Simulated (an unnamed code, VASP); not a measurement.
# One calculation of Cr, two programs

```
Cr
1.0
     2.58400    0.00000    0.00000
    -1.29200    2.23781    0.00000
     0.00000    0.00000    8.17912
Cr
4
Cartesian
  0.0000 1.4919 3.0903
  1.2920 0.7459 7.1799
  1.2920 0.7459 5.0888
  0.0000 1.4919 0.9993
```

Alike in both runs: task relaxation of cell and atoms; functional r2SCAN; k mesh 9 × 9 × 2; occupations gaussian, width 0.1 eV; no spin polarisation.

|  | VASP | unnamed code |
| --- | --- | --- |
| version | VASP 6.6.1 | unnamed code |
| potentials or method | VASP PAW PBE potentials, release 64 (Cr_pv), cutoff 600 eV | scalar-relativistic, plane waves, PAW |
| valence electrons in the cell | 48 | 56 |

```tsv
	VASP	unnamed code	unnamed code less VASP
gap on the k mesh at the Fermi level, each at its own relaxed structure (eV)	none	none	-
relaxed volume (Å³/atom)	11.88	11.84	-0.041
relaxed cell length with the largest relative difference (Å)	8.239	8.183	-0.0561
```

VASP's potentials were made for PBE, not for r2SCAN. A gap of «none» marks a metal or a gap that the smearing closes. VASP's potentials hold 48 valence electrons a cell and the unnamed code's 56, so a difference there can come from the potentials and not from the codes.

The k mesh is coarse, so the values compare programs but aren't converged. Noted on VASP's run: too few bands were computed for a metal, which may touch its energy and stress.

Refining the calculation:

The output of the VASP run above holds a warning:

```
Your highest band is occupied at some k-points! Unless you are
performing a calculation for an insulator or semiconductor, without
unoccupied bands, you have included TOO FEW BANDS!! Please increase
the parameter NBANDS in file INCAR to ensure that the highest band
is unoccupied at all k-points. It is always recommended to include
a few unoccupied bands to accelerate the convergence of
molecular-dynamics runs (even for insulators or semiconductors),
since the presence of unoccupied bands improves wavefunction
prediction and helps to suppress 'band-crossings'.
```

With 28 bands the highest one wasn't always empty. A run without an empty band can't tell whether further states should be occupied, and if they should, its results are off.

The run was repeated with this line in the INCAR, all else as before:

```
NBANDS = 40
```

The warning no longer appears.

|  | first run | second run |
| --- | --- | --- |
| relaxed volume per atom (Å³) | 11.88 | 11.88 |
| relaxed length of the third cell vector (Å) | 8.239 | 8.239 |

Here the values hardly move, which could only be known by checking.

Both runs used VASP 6.6.1, the later one in a build with local bug fixes.
